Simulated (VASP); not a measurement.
# Fe in VASP: notebook

Aim: see how the results for Fe move with the level of theory and the settings. Levels: PBE. Tasks: relaxation of cell and atoms, single point.

Everything below comes from runs of VASP 6.6.1. Logs are shortened: lines on timing, memory, paths and dates and some standing lists are left out, and cuts for length are marked.

## 1. The structure

The structure is cubic, space group Im-3m (No. 229). The conventional cell has a = 2.886 Å, b = 2.886 Å, c = 2.886 Å, α = 90.00°, β = 90.00°, γ = 90.00°. Fe (site symmetry m-3m) is surrounded by 8 Fe at 2.50 Å.

## 2. Relaxation of cell and atoms, PBE, collinear spin, ferromagnetic start

Contents of INCAR:

```
ALGO = Normal ; EDIFF = 1E-7
EDIFFG = -0.002 ; ENCUT = 250
GGA = PE ; IBRION = 2
ISIF = 3 ; ISMEAR = 0
ISPIN = 2 ; LASPH = T
LCHARG = F ; LMAXMIX = 4
LORBIT = 11 ; LREAL = F
LWAVE = F ; MAGMOM = 2.5
NELM = 120 ; NSW = 80
PREC = Accurate ; SIGMA = 0.1
```

Contents of KPOINTS:

```
k-points
0
Gamma
  20 20 20
```

Contents of POSCAR:

```
Fe
1.0
   -1.4430000000      1.4430000000      1.4430000000
    1.4430000000     -1.4430000000      1.4430000000
    1.4430000000      1.4430000000     -1.4430000000
Fe
1
Direct
    0.0000000000      0.0000000000      0.0000000000
```

Potentials or basis: VASP PAW PBE potentials, recommended.

Run with:

```sh
$ cat potpaw_PBE.64/Fe/POTCAR > POTCAR
$ mpirun -np 1 vasp_std > vasp.out
```

OUTCAR:

```text
EDIFF = 1E-7
   EDIFFG = -0.002
   ENCUT = 250
   GGA = PE
   IBRION = 2
   ISIF = 3
   ISMEAR = 0
   ISPIN = 2
   LASPH = T
   LORBIT = 11
   LREAL = F
   NELM = 120
   NSW = 80
   PREC = Accurate

 ion  position               nearest neighbor table
   1  0.000  0.000  0.000-

  LATTYP: Found a body centered cubic cell.
 ALAT       =     2.8860000000

  Lattice vectors:

 A1 = (  -1.4430000000,   1.4430000000,   1.4430000000)
 A2 = (   1.4430000000,  -1.4430000000,   1.4430000000)
 A3 = (   1.4430000000,   1.4430000000,  -1.4430000000)

Analysis of symmetry for initial positions (statically):
=====================================================================
 Subroutine PRICEL returns:
 Original cell was already a primitive cell.

 Routine SETGRP: Setting up the symmetry group for a
 body centered cubic supercell.

 Subroutine GETGRP returns: Found 48 space group operations
 (whereof 48 operations were pure point group operations)
 out of a pool of 48 trial point group operations.

The static configuration has the point symmetry O_h .

Analysis of symmetry for dynamics (positions and initial velocities):
=====================================================================
 Subroutine PRICEL returns:
 Original cell was already a primitive cell.

 Routine SETGRP: Setting up the symmetry group for a
 body centered cubic supercell.

 Subroutine GETGRP returns: Found 48 space group operations
 (whereof 48 operations were pure point group operations)
 out of a pool of 48 trial point group operations.

The dynamic configuration has the point symmetry O_h .

Analysis of structural, dynamic, and magnetic symmetry:
=====================================================================
 Subroutine PRICEL returns:
 Original cell was already a primitive cell.

 Routine SETGRP: Setting up the symmetry group for a
 body centered cubic supercell.

 Subroutine GETGRP returns: Found 48 space group operations
[... 139 lines left out ...]
   NGX =  7   NGY =  7   NGZ =  7

--------------------------------------- Ionic step        1  -------------------------------------------

 number of electron       7.9999966 magnetization       2.2937083

 Free energy of the ion-electron system (eV)
  ---------------------------------------------------
  [two terms that belong to the potentials are left out]
  Ewald energy   TEWEN  =      -581.05820781
  -Hartree energ DENC   =       -99.50720616
  -exchange      EXHF   =         0.00000000
  -V(xc)+E(xc)   XCENC  =         4.24814785
  PAW double counting   =       694.15809101     -702.80494182
  entropy T*S    EENTRO =        -0.00507794
[... 1 line left out ...]
  Solvation  Ediel_sol  =         0.00000000
  ext. energy  EPLUGINS =         0.00000000
  ---------------------------------------------------
  free energy    TOTEN  =        -8.19862408 eV

  energy without entropy =       -8.19354615  energy(sigma->0) =       -8.19608512

------------------------ aborting loop because EDIFF is reached ----------------------------------------

  FORCE on cell =-STRESS in cart. coord.  units (eV):
  Direction    XX          YY          ZZ          XY          YZ          ZX
  --------------------------------------------------------------------------------------
  [the row that belongs to the potentials is left out]
  Ewald    -193.68606  -193.68606  -193.68606    -0.00000    -0.00000    -0.00000
  Hartree    33.16909    33.16909    33.16909    -0.00000    -0.00000    -0.00000
  E(xc)     -39.59761   -39.59761   -39.59761     0.00000     0.00000     0.00000
  Local      57.27128    57.27128    57.27128    -0.00004    -0.00004    -0.00004
  n-local   -28.44199   -27.69972   -27.00275     0.86051    -0.75802    -1.35699
  augment    38.79074    38.79074    38.79074     0.00004     0.00004     0.00004
  Kinetic    73.02766    72.55710    72.65886    -1.90273     2.35162     1.29265
  Fock        0.00000     0.00000     0.00000     0.00000     0.00000     0.00000
  -------------------------------------------------------------------------------------
  Total       -1.5145106     -1.5145106     -1.5145106     -0.0000000     -0.0000000     -0.0000000
[... 244 lines left out ...]
--------------------------------------- Ionic step        7  -------------------------------------------

 number of electron       8.0000031 magnetization       2.1268104

 Free energy of the ion-electron system (eV)
  ---------------------------------------------------
  [two terms that belong to the potentials are left out]
  Ewald energy   TEWEN  =      -597.83821844
  -Hartree energ DENC   =       -92.78241573
  -exchange      EXHF   =         0.00000000
  -V(xc)+E(xc)   XCENC  =         4.31801114
  PAW double counting   =       731.77536806     -740.82453131
  entropy T*S    EENTRO =        -0.00492670
[... 1 line left out ...]
  Solvation  Ediel_sol  =         0.00000000
  ext. energy  EPLUGINS =         0.00000000
  ---------------------------------------------------
  free energy    TOTEN  =        -8.26229235 eV

  energy without entropy =       -8.25736566  energy(sigma->0) =       -8.25982901

 E-fermi :   6.1205     XC(G=0): -13.2845

 val. band max:        6.1175633812   @ k =  -0.4500   0.5000   0.4000
 cond. band min:       6.1221703717   @ k =  -0.3500   0.4500   0.2500
[... 1 line left out ...]
 Fermi energy:         6.1204910916

 spin component 1

[... 288 lines left out ...]
 [... further k-points ...]

 spin component 2

[... 288 lines left out ...]
 [... further k-points ...]

------------------------ aborting loop because EDIFF is reached ----------------------------------------

  FORCE on cell =-STRESS in cart. coord.  units (eV):
  Direction    XX          YY          ZZ          XY          YZ          ZX
  --------------------------------------------------------------------------------------
  [the row that belongs to the potentials is left out]
  Ewald    -199.27940  -199.27940  -199.27940     0.00000    -0.00000     0.00000
  Hartree    30.92761    30.92761    30.92761    -0.00000    -0.00000    -0.00000
  E(xc)     -39.79758   -39.79758   -39.79758     0.00000     0.00000     0.00000
  Local      59.68564    59.68564    59.68564    -0.00004    -0.00004    -0.00004
  n-local   -27.06835   -26.13374   -25.37573     0.80917    -0.87993    -1.52484
  augment    38.63365    38.63365    38.63365     0.00004     0.00004     0.00004
  Kinetic    73.56049    73.19185    73.42412    -1.49231     2.56160     1.28003
  Fock        0.00000     0.00000     0.00000     0.00000     0.00000     0.00000
  -------------------------------------------------------------------------------------
[... 19 lines left out ...]
  FREE ENERGIE OF THE ION-ELECTRON SYSTEM (eV)
  ---------------------------------------------------
  free  energy   TOTEN  =        -8.2622923532 eV

  energy  without entropy=       -8.2573656580  energy(sigma->0) =       -8.25982901

 reached required accuracy - stopping structural energy minimisation

 total charge

# of ion       s       p       d       tot
------------------------------------------
    1        0.501   0.569   6.269   7.338

 magnetization (x)

# of ion       s       p       d       tot
------------------------------------------
    1       -0.013  -0.056   2.192   2.123
```

OSZICAR:

```text
N       E                     dE             d eps       ncg     rms          rms(c)
DAV:   1     0.587235493274E+01    0.58724E+01   -0.26979E+03  9873   0.561E+02
DAV:   2    -0.913177871023E+01   -0.15004E+02   -0.13852E+02  9341   0.940E+01
[... 72 lines left out ...]
DAV:   2    -0.826230728007E+01    0.13274E-03   -0.14630E-03  9688   0.499E-01    0.918E-02
DAV:   3    -0.826229443874E+01    0.12841E-04   -0.82641E-05  9715   0.125E-01    0.364E-02
DAV:   4    -0.826229337054E+01    0.10682E-05   -0.75369E-07  9693   0.118E-02    0.784E-03
DAV:   5    -0.826229262879E+01    0.74175E-06   -0.17150E-06  9666   0.108E-02    0.118E-03
DAV:   6    -0.826229244581E+01    0.18298E-06   -0.25674E-08  4707   0.186E-03    0.675E-04
DAV:   7    -0.826229235320E+01    0.92616E-07   -0.23712E-09  4613   0.641E-04
   7 F= -.82622924E+01 E0= -.82598290E+01  d E =-.808845E-05  mag=     2.1268
```

CONTCAR:

```text
Fe
   1.00000000000000
    -1.4024981475092069    1.4024981475092069    1.4024981475092069
     1.4024981475092069   -1.4024981475092069    1.4024981475092069
     1.4024981475092069    1.4024981475092069   -1.4024981475092069
  Fe
     1
Direct
     0.0000000000000000    0.0000000000000000    0.0000000000000000

  0.00000000E+00  0.00000000E+00  0.00000000E+00
```

Run time: 1.7 min. Hardware: 1 thread of AMD EPYC 7R13 (Zen 3), shared host; peak memory 0.1 GiB.

Results:

- Free energy: -8.2623 eV
- Relaxed volume: 11.03 Å³/atom
- Relaxed cell: a = 2.429 Å, b = 2.429 Å, c = 2.429 Å, α = 109.47°, β = 109.47°, γ = 109.47°
- Space group after relaxing: Im-3m (No. 229)
- Energy gained by relaxing: 63.7 meV/atom
- Ionic steps: 7
- Pressure after relaxing: 0.0 GPa
- Net moment: 2.13 μB per cell
- Site moments: Fe +2.12 μB
- Valence electrons inside the program's atomic spheres: Fe 7.34

The path:
| step | energy change (eV) | largest force (eV/Å) | pressure (GPa) | volume (Å³) |
| --- | --- | --- | --- | --- |
| 1 | 0.0000 | 0.0000 | -20.19 | 12.02 |
| 2 | 0.1370 | 0.0000 | 48.79 | 9.57 |
| 3 | -0.0635 | 0.0000 | -1.02 | 11.08 |
| 4 | -0.0637 | 0.0000 | -0.17 | 11.04 |
| 5 | -0.0637 | 0.0000 | 0.26 | 11.02 |
| 6 | -0.0637 | 0.0000 | -0.32 | 11.05 |
| 7 | -0.0637 | 0.0000 | 0.02 | 11.03 |

Final structure:
```
Fe
1.0
    -1.40250    1.40250    1.40250
     1.40250   -1.40250    1.40250
     1.40250    1.40250   -1.40250
Fe
1
Direct
  0.00000 0.00000 0.00000
```

## 3. Relaxation of cell and atoms, PBE, collinear spin, ferromagnetic start

INCAR is that of step 2.

KPOINTS is that of step 2.

Contents of POSCAR:

```
Fe                                      
1.0
   -1.4024981475      1.4024981475      1.4024981475
    1.4024981475     -1.4024981475      1.4024981475
    1.4024981475      1.4024981475     -1.4024981475
  Fe            
     1
Direct
     0.0000000000000000    0.0000000000000000    0.0000000000000000
```

Potentials or basis: VASP PAW PBE potentials, recommended.

Run with:

```sh
$ cat potpaw_PBE.64/Fe/POTCAR > POTCAR
$ mpirun -np 1 vasp_std > vasp.out
```

OUTCAR:

```text
EDIFF = 1E-7
   EDIFFG = -0.002
   ENCUT = 250
   GGA = PE
   IBRION = 2
   ISIF = 3
   ISMEAR = 0
   ISPIN = 2
   LASPH = T
   LORBIT = 11
   LREAL = F
   NELM = 120
   NSW = 80
   PREC = Accurate

 ion  position               nearest neighbor table
   1  0.000  0.000  0.000-

  LATTYP: Found a body centered cubic cell.
 ALAT       =     2.8049962950

  Lattice vectors:

 A1 = (  -1.4024981475,   1.4024981475,   1.4024981475)
 A2 = (   1.4024981475,  -1.4024981475,   1.4024981475)
 A3 = (   1.4024981475,   1.4024981475,  -1.4024981475)

Analysis of symmetry for initial positions (statically):
=====================================================================
 Subroutine PRICEL returns:
 Original cell was already a primitive cell.

 Routine SETGRP: Setting up the symmetry group for a
 body centered cubic supercell.

 Subroutine GETGRP returns: Found 48 space group operations
 (whereof 48 operations were pure point group operations)
 out of a pool of 48 trial point group operations.

The static configuration has the point symmetry O_h .
[... 405 lines left out ...]

 Free energy of the ion-electron system (eV)
  ---------------------------------------------------
  [two terms that belong to the potentials are left out]
  Ewald energy   TEWEN  =      -602.14920230
  -Hartree energ DENC   =       -91.15427002
  -exchange      EXHF   =         0.00000000
  -V(xc)+E(xc)   XCENC  =         4.34095473
  PAW double counting   =       742.20830442     -751.21685770
  entropy T*S    EENTRO =        -0.00421118
[... 1 line left out ...]
  Solvation  Ediel_sol  =         0.00000000
  ext. energy  EPLUGINS =         0.00000000
  ---------------------------------------------------
  free energy    TOTEN  =        -8.21938577 eV

  energy without entropy =       -8.21517459  energy(sigma->0) =       -8.21728018

 E-fermi :   6.3472     XC(G=0): -13.4070

 val. band max:        6.3304577331   @ k =  -0.4000   0.4000   0.2500
 cond. band min:       6.3490320555   @ k =  -0.3000   0.3500   0.2500
[... 1 line left out ...]
 Fermi energy:         6.3472328148

 spin component 1

[... 288 lines left out ...]
 [... further k-points ...]

 spin component 2

[... 288 lines left out ...]
 [... further k-points ...]

------------------------ aborting loop because EDIFF is reached ----------------------------------------

  FORCE on cell =-STRESS in cart. coord.  units (eV):
  Direction    XX          YY          ZZ          XY          YZ          ZX
  --------------------------------------------------------------------------------------
  [the row that belongs to the potentials is left out]
  Ewald    -200.71639  -200.71639  -200.71639     0.00000    -0.00000     0.00000
  Hartree    30.38375    30.38375    30.38375    -0.00000    -0.00000    -0.00000
  E(xc)     -39.87383   -39.87383   -39.87383     0.00000     0.00000     0.00000
  Local      60.20270    60.20270    60.20270    -0.00004    -0.00004    -0.00004
  n-local   -27.41563   -26.43751   -25.66762     0.77627    -0.87953    -1.51506
  augment    38.56737    38.56737    38.56737     0.00004     0.00004     0.00004
  Kinetic    74.07511    73.73842    74.02494    -1.39154     2.57629     1.25367
  Fock        0.00000     0.00000     0.00000     0.00000     0.00000     0.00000
  -------------------------------------------------------------------------------------
[... 19 lines left out ...]
  FREE ENERGIE OF THE ION-ELECTRON SYSTEM (eV)
  ---------------------------------------------------
  free  energy   TOTEN  =        -8.2193857697 eV

  energy  without entropy=       -8.2151745882  energy(sigma->0) =       -8.21728018

 reached required accuracy - stopping structural energy minimisation

 total charge

# of ion       s       p       d       tot
------------------------------------------
    1        0.510   0.588   6.301   7.399

 magnetization (x)

# of ion       s       p       d       tot
------------------------------------------
    1       -0.012  -0.055   2.155   2.087
```

OSZICAR:

```text
N       E                     dE             d eps       ncg     rms          rms(c)
DAV:   1     0.544836658412E+01    0.54484E+01   -0.26970E+03  9851   0.575E+02
DAV:   2    -0.913224806069E+01   -0.14581E+02   -0.13541E+02  9330   0.944E+01
DAV:   3    -0.923785767887E+01   -0.10561E+00   -0.10547E+00 10258   0.980E+00
[... 51 lines left out ...]
       N       E                     dE             d eps       ncg     rms          rms(c)
DAV:   1    -0.821939184647E+01   -0.83199E-05   -0.14658E-04  9521   0.184E-01    0.235E-02
DAV:   2    -0.821938639421E+01    0.54523E-05   -0.59260E-05  9674   0.977E-02    0.181E-02
DAV:   3    -0.821938575949E+01    0.63472E-06   -0.30189E-06  9472   0.233E-02    0.765E-03
DAV:   4    -0.821938576973E+01   -0.10238E-07   -0.32303E-08  4683   0.237E-03
   6 F= -.82193858E+01 E0= -.82172802E+01  d E =0.347106E-06  mag=     2.0917
```

It took 58 s on 1 thread of AMD EPYC 7R13 (Zen 3), shared host; peak memory 0.1 GiB.

Results:

- Free energy: -8.2194 eV
- Relaxed volume: 10.80 Å³/atom
- Relaxed cell: a = 2.412 Å, b = 2.412 Å, c = 2.412 Å, α = 109.47°, β = 109.47°, γ = 109.47°
- Space group after relaxing: Im-3m (No. 229)
- Energy gained by relaxing: 5.1 meV/atom
- Ionic steps: 6
- Pressure after relaxing: 0.0 GPa
- Net moment: 2.09 μB per cell
- Site moments: Fe +2.09 μB
- Valence electrons inside the program's atomic spheres: Fe 7.40

Step by step:
```tsv
step	energy change (eV)	largest force (eV/Å)	pressure (GPa)	volume (Å³)
1	0.0000	0.0000	-6.76	11.03
2	0.0194	0.0000	16.54	10.31
3	-0.0051	0.0000	-0.15	10.80
4	-0.0051	0.0000	0.05	10.80
5	-0.0051	0.0000	-0.14	10.80
6	-0.0051	0.0000	0.00	10.80
```

Final structure:
```cif
data_structure
_symmetry_space_group_name_H-M 'P 1'
_symmetry_Int_Tables_number 1
_cell_length_a 2.4118
_cell_length_b 2.4118
_cell_length_c 2.4118
_cell_angle_alpha 109.471
_cell_angle_beta 109.471
_cell_angle_gamma 109.471
_cell_volume 10.80
loop_
_atom_site_label
_atom_site_type_symbol
_atom_site_fract_x
_atom_site_fract_y
_atom_site_fract_z
_atom_site_occupancy
Fe1 Fe 0.00000 0.00000 0.00000 1
```

(Continued in part 2 of 2.)

A second look at the settings:

There is a fault in the input of the VASP runs behind these results. With these potentials the plane-wave cutoff is too low for an accurate stress. An incomplete basis shows most in the stress, where it acts as a false pressure (Pulay stress), and so also in a relaxed cell. The usual choice for stresses is about 1.3 times the largest ENMAX.

The runs in the next table were repeated with the change shown and all else as before.

| run | change | quantity | first run | second run |
| --- | --- | --- | --- | --- |
| Fe, PBE, 20×20×20 mesh, input cell of 11.03 Å³ per atom | ENCUT 250 → 360 | relaxed volume per atom (Å³) | 10.80 | 11.32 |
| Fe, PBE, 20×20×20 mesh, input cell of 12.02 Å³ per atom | ENCUT 250 → 360 | relaxed volume per atom (Å³) | 11.03 | 11.32 |

As far as this setting goes, the second runs' values are the better ones. The other settings and the input cells are as before, and weren't tested. What the text above works out from the first values needs another look.

All runs used VASP 6.6.1, the later ones in a build with local bug fixes that don't change this comparison. The second runs took 46 s to 111 s each on one core of an Intel Xeon, on a shared host.
